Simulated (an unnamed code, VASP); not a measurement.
# Cross-check of Au (Au(100) film of 3 layers) between VASP and the unnamed code

Wanted: the spread between two codes on one cell, functional and k mesh. Of the first pair: The structure shown is the start of the unnamed-code relaxation below; VASP solves that cell, so the two are compared at the walk's first step.

Method: plane waves, with VASP 6.6.1 beside it; PBE, in the unnamed code.

## Step 1: The structure

The cell holds 3 atoms: 3 Au. Cell: a = 2.885 Å, b = 2.885 Å, c = 31.960 Å, α = 90.0°, β = 90.0°, γ = 90.0°. It derives from Au. Vacuum lies along c. The height across the vacuum is the one that the program set for its solve, not the one typed.

## Step 2: unnamed code: relaxation, PBE

The unnamed code runs on its PAW soft_1 files.

The two programs are compared at the cell with which this relaxation starts, whose forces are those of its first step.

input.yaml reads:

```yaml
crystal:
  lattice:
    - [2.885, 0.0, 0.0]
    - [0.0, 2.885, 0.0]
    - [0.0, 0.0, 15.08]
  atoms:
    - { symbol: Au, position: [0.0, 0.0, 0.36472149] }
    - { symbol: Au, position: [0.5, 0.5, 0.5] }
    - { symbol: Au, position: [0.0, 0.0, 0.63527851] }
  periodic: [true, true, false]
kpoints:
  mp_grid: { grid: [10, 10, 1] }
hamiltonian:
  xc: pbe
  pseudopotentials: { kind: paw, paw: { folder: soft_1 } }
scf:
  occupations: { method: gaussian, width: 0.1 }
output:
  forces: true
  stress: true
  eigenvalues: true
relax:
  adjacent_minimum: "off"
  f_tol: 0.005
  max_steps: 80
  cell: { stress_2d_tol: 0.02 }
```

Launch:

```console
$ dft run input.yaml --threads 4 --pin off --max-ram 20480MiB --backend cpu --events-out ev --progress --plain --runs-dir out
```

Numbers of over 12 decimals in the logs are rounded to 6 here.

The program printed:

```text
Warning: crystal.periodic: the lattice vector that does not repeat stood 0.000° off the slab's normal, 15.080 Å along it as the deck builds it. The run solves the slab on a vector along the normal, 31.960 Å long, with every atom where it was (on the deck's vector they left 11.00 Å outside them, and the widest stretch free of ions among them is 2.04 Å). A fractional position that the run reports is one of the run's ce [...]
crystal.periodic: the lattice vector that does not repeat stood 0.000° off the slab's normal, 15.080 Å along it as the deck builds it. The run solves the slab on a vector along the normal, 31.960 Å long, with every atom where it was (on the deck's vector they left 11.00 Å outside them, and the widest stretch free of ions among them is 2.04 Å). A fractional position that the run reports is one of the run's cell, which [...]
Engine: dft, aarch64-unknown-linux-gnu
Pseudopotentials: kind: paw
Pseudopotential: Au, paw, valence charge 19, recommended cutoff 420 eV (normal), soft_1/Au.paw
Functional definition: PBE
  parameter kappa = 0.804
  parameter beta = 0.066725
  exchange = pbe_x(kappa = kappa, mu = beta*pi^2/3)
  correlation = pbe_c(beta = beta)
Crystal: 3 atoms, lattice volume = 266.010 Å³
Basis set: ecut = 420 eV, 5175 PW (Γ), exchange–correlation on 40×40×432 points (8 copies of the dense FFT grid, shifted against one another)
Bands: 35, of which v1, the nominal top of the filled ones, is band 29 counted from 1 (28 counted from 0)
Symmetry: 16 space group operations
Space group: P4/mmm (ITA 123), of the structure as read, at distance tolerance 6.4e-5 Å
k-points: 21 of 100
Non-local potential: Au, projectors of the file, l = 0: 3, l = 1: 2, l = 2: 2, l = 3: 1
PAW form: soft (Blöchl's): semilocal exchange-correlation on the pseudo side does not see the compensation charge
PAW one-centre angular grid: Au, 590 points (default); XC on 64 Gauss nodes
Initial density: superposition of atomic densities (neutral atoms: chi_scale 0, normalization atom)
Initial wavefunctions: pseudopotential atomic-orbital guess
Functional: x = pbe(κ = 0.804, μ = 0.219515), c = pbe(β = 0.066725)
SCF iter   1: F=—  HF=-39453.419924 eV  |F-HF|=—  |Δ(HF+E_count)|=         —  Δρ=2.84e-2  dr2=2.62e0  ethr=3.10e-3  ⟨swp⟩=16.1  Hψ=5360  notcnv=0
preconditioner: auto → LDOS  [metal: Δε(μ)=0.071 eV  Ē_g=8.287 eV  σ=0.100 eV  W_gap=0.37  n_scr=20 (ndim 8)  ℏωp=13.1 eV  f_vac=0.755  D(μ)=0.97/eV (n_scr^D=8)  β→1.0]
SCF iter   2: F=—  HF=-39453.565951 eV  |F-HF|=—  |Δ(HF+E_count)|=   1.46e-1  Δρ=3.12e-2  dr2=2.54e0  ethr=3.10e-3  ⟨swp⟩=3.8  Hψ=2041  notcnv=0  defer=31
SCF iter   3: F=—  HF=-39452.715555 eV  |F-HF|=—  |Δ(HF+E_count)|=   8.50e-1  Δρ=2.44e-3  dr2=1.91e-2  ethr=3.10e-3  ⟨swp⟩=3.5  Hψ=1849  notcnv=0  defer=31
SCF iter   4: F=—  HF=-39452.725750 eV  |F-HF|=—  |Δ(HF+E_count)|=   1.02e-2  Δρ=1.09e-3  dr2=6.37e-3  ethr=3.35e-5  ⟨swp⟩=3.5  Hψ=1945  notcnv=0  defer=31
[...]
SCF iter   6: F=-39452.831725 eV  HF=-39452.831725 eV  |F-HF|=1.13e-7  |Δ(HF+E_count)|=   8.01e-9  Δρ=6.88e-6  dr2=1.54e-7  ethr=4.67e-10  ⟨swp⟩=6.1  Hψ=4013  notcnv=0
SCF 4 converged in 6 iterations: F = -39452.831725 eV  dr2 = 1.54e-7
relax step   4: F+E_penalty+E_count = -39452.83172486 eV  Δ(F+E_penalty+E_count) = -1.444e-3 eV  max|allowed force component| = 1.398e-2 eV/Å  Δτ_max = 0.0222 Å  P = +0.040 N/m  Ω = 250.057 Å³  energy of the carried Pulay correction = +1.204e-3 eV  fix = [c, alpha, beta]  reactions: c +0.000 N/m  (6 SCF iters, dr2 threshold 3.00e-7 eV, accepted)
[...]
relax step   5: F+E_penalty+E_count = -39452.83178494 eV  Δ(F+E_penalty+E_count) = -6.009e-5 eV  max|allowed force component| = 5.372e-4 eV/Å  Δτ_max = 0.0041 Å  P = +0.003 N/m  Ω = 249.934 Å³  energy of the carried Pulay correction = +1.214e-3 eV  fix = [c, alpha, beta]  reactions: c +0.000 N/m  (7 SCF iters, dr2 threshold 1.22e-8 eV, accepted)
[...]
relax step   6: F+E_penalty+E_count = -39452.83060279 eV  Δ(F+E_penalty+E_count) = +1.182e-3 eV  max|allowed force component| = 4.027e-4 eV/Å  Δτ_max = 0.0000 Å  P = +0.000 N/m  Ω = 249.934 Å³  fix = [c, alpha, beta]  reactions: c +0.000 N/m  stress off target by 4.72e-4 N/m on what of the cell is left free  SCF on the basis re-selected at this cell (its energy is not comparable with the rows above)  (9 SCF iters)
basis re-selected at this cell: Δ(F+E_penalty+E_count) = +1.182e-3 eV, ΔP = -0.003 N/m vs the last step (what re-selecting the basis moved, of the pressure what is left beyond the Pulay correction that the steps carried, after the strain that the cell walked since its last selection, with what the two solves' SCF thresholds leave and, on support functions, any second-order correction that the steps lacked; it is no m [...]
SCF converged after 9 iterations
Free energy (F): -39452.830603 eV
Harris-Foulkes:  -39452.830603 eV  (|F-HF|=6.55e-11)
Internal energy: -39452.828096 eV  (E = F + TS)
E sigma→0 (E₀):  -39452.829350 eV
Entropy (-TS):   -0.002507 eV (-0.836 meV/atom)
Fermi energy:    -5.290173 eV
--- Per-component energies (eV) ---
  E_band       = -2065.417991
  E_kinetic    = 1732.998131
  E_local      = -225451.781907  (includes V_loc(G=0)·N_el)
  E_nonlocal   = 294.300280
  E_hartree    = 111665.441313
  E_xc         = -644.032020
  E_vxc        = -781.681492  (∫ρ·V_xc dr)
  E_paw        = -29195.558157  (= ΣΔE_a)
  E_vpaw       = -1190.140408  (= ΣTr[D̂ρ^β])
  E_aug_tail   = 0.004839  (compensation charges beyond the density's cutoff)
  E_ewald      = 102145.799425
  E_smearing   = -0.002507  (= −TS)
  E_closure    = 0.000000  (closes the sum)
  Σ components = -39452.830603   (vs F -39452.830603, Δ=0.00e0)
--- Forces (eV/Å), atoms counted from 1 ---
  atom   1  Au     0.00000000     0.00000000     0.00040271
  atom   2  Au     0.00000000     0.00000000     0.00000000
  atom   3  Au     0.00000000     0.00000000    -0.00040271
  max |Σ_I F_I| component: 0.00e0 eV/Å
--- 2D stress c σ (N/m, compression-positive) ---
        0.000472       0.000000       0.000000
        0.000000       0.000472       0.000000
        0.000000       0.000000       0.000000
  P = ½ c Tr σ = 0.0005 N/m
--- Band table (eV; the first three rows and the last of 21) ---
  k-point 0: bands = [... 25 lower, -6.9462, -6.9431, -6.9431, -6.8340, -6.4992, -4.2639, -0.3714 (-0.3813°), -0.0470 (-0.1003°), ... 2 higher]
  k-point 1: bands = [... 25 lower, -7.2559, -7.1603, -6.9700, -6.8663, -6.1045, -3.6686, -0.2095 (-0.2179°), 0.1562 (0.1000°), ... 2 higher]
  k-point 2: bands = [... 25 lower, -7.4577, -7.4450, -7.2032, -6.9014, -5.3761, -2.4200, 0.2439 (0.2394°), 0.7612 (0.6966°), ... 2 higher]
  k-point 20: bands = [... 25 lower, -5.8906, -5.8904, -1.9769, -1.9769, 0.7558, 0.7558, 1.0657, 1.2445, ... 2 higher]
  ° read free of the cell's end (the report's vacuum.weakly_bound_levels)
--- Relaxed structure (5 steps of the walk, 5 accepted, 1 SCFs on fresh bases) ---
  F+E_penalty+E_count = -39452.83060279 eV   max|allowed force component| = 4.027e-4 eV/Å   (the final SCF, on the basis selected at the relaxed cell)
  cell:  # Å, volume = 249.9339 Å³
    - [2.796464, 0, 0.0]
    - [0, 2.796464, 0.0]
    - [0.0, 0.0, 31.9599997232]
  atoms:
    - { symbol: Au, position: [0, 0, 0.166519] }
    - { symbol: Au, position: [0.500000, 0.500000, 0.235920] }
    - { symbol: Au, position: [0, 0, 0.305321] }
```

It took 26 s on 4 threads of Arm Neoverse V1, shared host; peak memory 0.63 GiB.

## Step 3: VASP: single point, PBE, start cell, pair 1

The same cell, functional, mesh and smearing now go to VASP, with its own data sets.

Lines of VASP's logs that name or quote its potential files are left out.

INCAR reads:

```
SYSTEM = Au
PREC = Accurate
ENCUT = 400
EDIFF = 1E-06
NELM = 120
ISMEAR = 0
SIGMA = 0.1
LREAL = .FALSE.
ALGO = Normal
GGA = PE
NBANDS = 22
LASPH = .TRUE.
LORBIT = 11
LWAVE = .FALSE.
LCHARG = .FALSE.
ISIF = 2
LDIPOL = .TRUE.
IDIPOL = 3
DIPOL = 0.5 0.5 0.236
LVHAR = .TRUE.
GGA_COMPAT = .FALSE.
NELMDL = -8
KPAR = 2
```

POSCAR reads:

```
Au
1.0
    2.8850000000      0.0000000000      0.0000000000
    0.0000000000      2.8850000000      0.0000000000
    0.0000000000      0.0000000000     31.9600000000
Au
3
Direct
    0.0000000000      0.0000000000      0.1720901126
    0.5000000000      0.5000000000      0.2359198999
    0.0000000000      0.0000000000      0.2997496871
```

KPOINTS reads:

```
Automatic mesh
0
Gamma
10 10 1
0 0 0
```

Potentials, in the order of the species: Au (PBE family, release 64).

Launch:

```console
$ mpirun -np 2 vasp_std
```

The program printed:

```text
[banner, memory and clock lines left out]
running    2 mpi-ranks, on    1 nodes
 distrk:  each k-point on    1 cores,    2 groups
 distr:  one band on    1 cores,    1 groups

 POSCAR found type information on POSCAR Au
 POSCAR found :  1 types and       3 ions
 LDA part: xc-table for (Slater+PW92), standard interpolation
 POSCAR, INCAR and KPOINTS ok, starting setup
 FFT: planning ... GRIDC
 FFT: planning ... GRID_SOFT
 FFT: planning ... GRID
 WAVECAR not read
 entering main loop
       N       E                     dE             d eps       ncg     rms          rms(c)
DAV:   1     0.214321441402E+03    0.21432E+03   -0.10677E+04   940   0.928E+02
DAV:   2     0.344179969286E+01   -0.21088E+03   -0.19996E+03  1330   0.202E+02
DAV:   3    -0.931338054035E+01   -0.12755E+02   -0.12324E+02  1098   0.540E+01
DAV:   4    -0.949664225247E+01   -0.18326E+00   -0.18301E+00  1104   0.722E+00
DAV:   5    -0.950058786179E+01   -0.39456E-02   -0.39453E-02  1210   0.984E-01
DAV:   6    -0.950071441908E+01   -0.12656E-03   -0.12655E-03  1182   0.166E-01
DAV:   7    -0.950071927433E+01   -0.48553E-05   -0.48548E-05  1184   0.269E-02
DAV:   8    -0.950071946972E+01   -0.19539E-06   -0.19540E-06   890   0.505E-03    0.125E+01
DAV:   9    -0.880750900468E+01    0.69321E+00   -0.20182E+00  1020   0.115E+01    0.884E+00
DAV:  10    -0.877798530580E+01    0.29524E-01   -0.25946E-01   990   0.497E+00    0.293E+00
DAV:  11    -0.876921729757E+01    0.87680E-02   -0.71112E-02  1036   0.425E+00    0.919E-01
DAV:  12    -0.876603752363E+01    0.31798E-02   -0.10082E-02  1062   0.147E+00    0.970E-02
DAV:  13    -0.876616141041E+01   -0.12389E-03   -0.15630E-03  1086   0.354E-01    0.588E-02
DAV:  14    -0.876623779069E+01   -0.76380E-04   -0.15136E-04  1082   0.165E-01    0.200E-02
DAV:  15    -0.876634587539E+01   -0.10808E-03   -0.21655E-05  1060   0.327E-02    0.694E-03
DAV:  16    -0.876639060834E+01   -0.44733E-04   -0.45062E-06   956   0.135E-02    0.273E-03
DAV:  17    -0.876649235088E+01   -0.10174E-03   -0.25781E-05  1032   0.150E-02    0.334E-03
DAV:  18    -0.876651063552E+01   -0.18285E-04   -0.18568E-06   794   0.694E-03    0.101E-03
DAV:  19    -0.876652589570E+01   -0.15260E-04   -0.24048E-06   790   0.415E-03    0.573E-04
DAV:  20    -0.876652814072E+01   -0.22450E-05   -0.82338E-08   732   0.180E-03    0.350E-04
DAV:  21    -0.876653023421E+01   -0.20935E-05   -0.14597E-07   714   0.859E-04    0.130E-04
DAV:  22    -0.876653052209E+01   -0.28788E-06   -0.15656E-08   648   0.418E-04
   1 F= -.87665305E+01 E0= -.87641098E+01  d E =-.484150E-02
```

Parts of OUTCAR (step 3):

```text
ion  position               nearest neighbor table
   1  0.000  0.000  0.172-   2 2.88   2 2.88   2 2.88   2 2.88
   2  0.500  0.500  0.236-   3 2.88   3 2.88   3 2.88   3 2.88   1 2.88   1 2.88   1 2.88   1 2.88

  LATTYP: Found a simple tetragonal cell.
 ALAT       =     2.8850000000
 C/A-ratio  =    11.0779896014

 Subroutine GETGRP returns: Found 16 space group operations
 (whereof  8 operations were pure point group operations)

The static configuration has the point symmetry C_4v.
 The point group associated with its full space group is D_4h.

 Found     21 irreducible k-points:

   k-points           NKPTS =     21   k-points in BZ     NKDIM =     21   number of bands    NBANDS=     22

   dimension x,y,z NGX =    20 NGY =   20 NGZ =  210
   dimension x,y,z NGXF=    40 NGYF=   40 NGZF=  420

   ENCUT  =  400.0 eV  29.40 Ry    5.42 a.u.   4.70  4.70 52.12*2*pi/ulx,y,z

   NELECT =      33.0000    total number of electrons

 k-points in reciprocal lattice and weights: Automatic mesh
   0.00000000  0.00000000  0.00000000       0.010
   0.10000000  0.00000000  0.00000000       0.040
   0.20000000  0.00000000  0.00000000       0.040
   0.30000000  0.00000000  0.00000000       0.040
   0.40000000  0.00000000  0.00000000       0.040
   0.50000000  0.00000000  0.00000000       0.020
   0.10000000  0.10000000  0.00000000       0.040
   0.20000000  0.10000000  0.00000000       0.080
   0.30000000  0.10000000  0.00000000       0.080
[...]
0.50000000  0.40000000  0.00000000       0.040
   0.50000000  0.50000000  0.00000000       0.010

 dipolmoment           0.000000      0.000000      0.000000 electrons x Angstroem

 average (electrostatic) potential at core
       1 -75.4247       2 -75.8989       3 -75.4247

 E-fermi :  -2.2681

 k-point     1 :       0.0000    0.0000    0.0000
  band No.  band energies     occupation
    ...
     14      -4.4160      2.00000
     15      -4.1703      2.00000
     16      -4.1247      2.00000
     17      -4.1247      2.00000
     18      -3.3367      2.00000
     19      -0.9036      0.00000
     20       2.4999      0.00000
     21       2.7491      0.00000
     22       2.8398      0.00000

 k-point     2 :       0.1000    0.0000    0.0000
  band No.  band energies     occupation
    ...
     14      -4.5867      2.00000
     15      -4.3782      2.00000
     16      -4.2694      2.00000
     17      -4.0640      2.00000
     18      -2.9811      2.00000
     19      -0.3866      0.00000
     20       2.6642      0.00000
     21       2.9414      0.00000
     22       3.0164      0.00000

 k-point     3 :       0.2000    0.0000    0.0000
  band No.  band energies     occupation
    ...
     14      -4.8554      2.00000
     15      -4.5447      2.00000
     16      -4.3972      2.00000
     17      -4.0585      2.00000
     18      -2.2258      0.54927
     19       0.7502      0.00000
     20       3.1187      0.00000
     21       3.5126      0.00000
     22       3.5395      0.00000

  Total       -0.7985024     -0.7985024      1.4758677      0.0000000      0.0000000      0.0000000
  in kB       -4.8093725     -4.8093725      8.8891370      0.0000000      0.0000000      0.0000000
  external PRESSURE =      -0.2432027 kB  Pullay stress =       0.0000000 kB

  energy-cutoff  :      400.00
  volume of cell :      266.01
      direct lattice vectors                 reciprocal lattice vectors
     2.885000000  0.000000000  0.000000000     0.346620451  0.000000000  0.000000000
     0.000000000  2.885000000  0.000000000     0.000000000  0.346620451  0.000000000
     0.000000000  0.000000000 31.960000000     0.000000000  0.000000000  0.031289111

 POSITION                                       TOTAL-FORCE (eV/Angst)
 -----------------------------------------------------------------------------------
      0.00000      0.00000      5.50000         0.000000      0.000000     -0.371252
      1.44250      1.44250      7.54000         0.000000      0.000000     -0.000000
      0.00000      0.00000      9.58000         0.000000      0.000000      0.371252
 -----------------------------------------------------------------------------------
    total drift:                               -0.000000      0.000000      0.000032

  FREE ENERGIE OF THE ION-ELECTRON SYSTEM (eV)
  ---------------------------------------------------
  free  energy   TOTEN  =        -8.7665305221 eV

  energy  without entropy=       -8.7616890225  energy(sigma->0) =       -8.76410977

 vacuum level on the upper side and lower side of the slab         2.774         2.774

 total charge
# of ion       s       p       d       tot
------------------------------------------
    1        0.559   0.240   8.778   9.577
    2        0.520   0.338   8.782   9.639
    3        0.559   0.240   8.778   9.577
--------------------------------------------------
tot          1.637   0.818  26.338  28.793

[... 3 further parts left out ...]
```

This run has no spin polarisation. Its electron count is odd, so without a moment it is a metal by construction.

## Step 4: Differences

Known differences besides the potentials themselves: the unnamed code cuts the interaction across the vacuum, VASP repeats the sheet with a dipole correction (LDIPOL); the data sets hold 57 valence electrons in the unnamed code (on its PAW soft_1 files) and 33 in VASP; the cutoff is 420 eV in the unnamed code and 400 eV in VASP. Total energies have different zeros and are not compared.

Forces (eV/Å; atoms numbered as in POSCAR):

```
atom       unnamed x, y, z          VASP x, y, z
 Au1  0.000, 0.000, -0.382  0.000, 0.000, -0.371
 Au2   0.000, 0.000, 0.000   0.000, 0.000, 0.000
 Au3   0.000, 0.000, 0.382   0.000, 0.000, 0.371
```

The forces differ by 4.8 meV/Å r.m.s., which is 2.8 % of the r.m.s. force of 0.175 eV/Å (both taken over all components). Where the cell holds vacuum, a pressure given here is an average over it and none of the material.

## Step 5: unnamed code: relaxation, PBE

This run makes the geometry at which the two programs are then compared.

The structure compared here is the end of the unnamed-code relaxation.

This is the run of step 2 again, met here at its other cell.

## Step 6: VASP: single point, PBE, relaxed cell, pair 2

The same cell, functional, mesh and smearing now go to VASP, with its own data sets.

INCAR is that of step 3.

POSCAR reads:

```
Au
1.0
    2.7964637745      0.0000000000      0.0000000000
    0.0000000000      2.7964637745      0.0000000000
    0.0000000000      0.0000000000     31.9599997232
Au
3
Direct
    0.0000000000      0.0000000000      0.1665186297
    0.5000000000      0.5000000000      0.2359199019
    0.0000000000      0.0000000000      0.3053211741
```

KPOINTS is that of step 3.

Launch:

```console
$ mpirun -np 2 vasp_std
```

The program printed:

```text
[... set-up lines as in an earlier step ...]
 entering main loop
       N       E                     dE             d eps       ncg     rms          rms(c)
DAV:   1     0.210982070792E+03    0.21098E+03   -0.10812E+04   932   0.935E+02
DAV:   2     0.141652722336E+01   -0.20957E+03   -0.19858E+03  1368   0.207E+02
DAV:   3    -0.946202569235E+01   -0.10879E+02   -0.10616E+02  1074   0.513E+01
DAV:   4    -0.960304862484E+01   -0.14102E+00   -0.14085E+00  1180   0.643E+00
[...]
DAV:  20    -0.887111922899E+01   -0.24484E-05   -0.11497E-07   744   0.160E-03    0.266E-04
DAV:  21    -0.887112026000E+01   -0.10310E-05   -0.60407E-08   696   0.100E-03    0.133E-04
DAV:  22    -0.887112063664E+01   -0.37664E-06   -0.26057E-08   630   0.684E-04
   1 F= -.88711206E+01 E0= -.88698659E+01  d E =-.250950E-02
```

Hardware: 2 MPI ranks of Intel Xeon Platinum 8488C (Sapphire Rapids), shared host.

Parts of OUTCAR (step 6):

```text
  Total       -0.0747092     -0.0747092     -0.0704383      0.0000000     -0.0000000      0.0000000
  in kB       -0.4789159     -0.4789159     -0.4515382      0.0000000     -0.0000000      0.0000000
  external PRESSURE =      -0.4697900 kB  Pullay stress =       0.0000000 kB

 POSITION                                       TOTAL-FORCE (eV/Angst)
 -----------------------------------------------------------------------------------
      0.00000      0.00000      5.32194        -0.000000      0.000000      0.007328
      1.39823      1.39823      7.54000         0.000000     -0.000000     -0.000000
      0.00000      0.00000      9.75806         0.000000      0.000000     -0.007328
 -----------------------------------------------------------------------------------
    total drift:                                0.000000      0.000000      0.000032

  FREE ENERGIE OF THE ION-ELECTRON SYSTEM (eV)
  ---------------------------------------------------
  free  energy   TOTEN  =        -8.8711206366 eV

  energy  without entropy=       -8.8686111376  energy(sigma->0) =       -8.86986589

[... 1 part as in an earlier step ...]

[... 2 further parts left out ...]
[key lines of the parts left out:]
E-fermi :  -2.3379
```

The run ends at a pressure of -0.05 GPa, with forces up to 0.0073 eV/Å.

(Continued in part 2 of 2.)

[Lines on the potential files, build, host, timing and source positions are cut from VASP's logs without a mark.]

[Logs are printed without paths, hosts, clocks, repeated set-up lines and the standing remarks that a program may print on its own settings, such as how far it seeks lower states.]

[Hosts, paths, dates, database ids (printed as entryN), source tags and the programs' standing remarks are cut or masked in the printed files.]
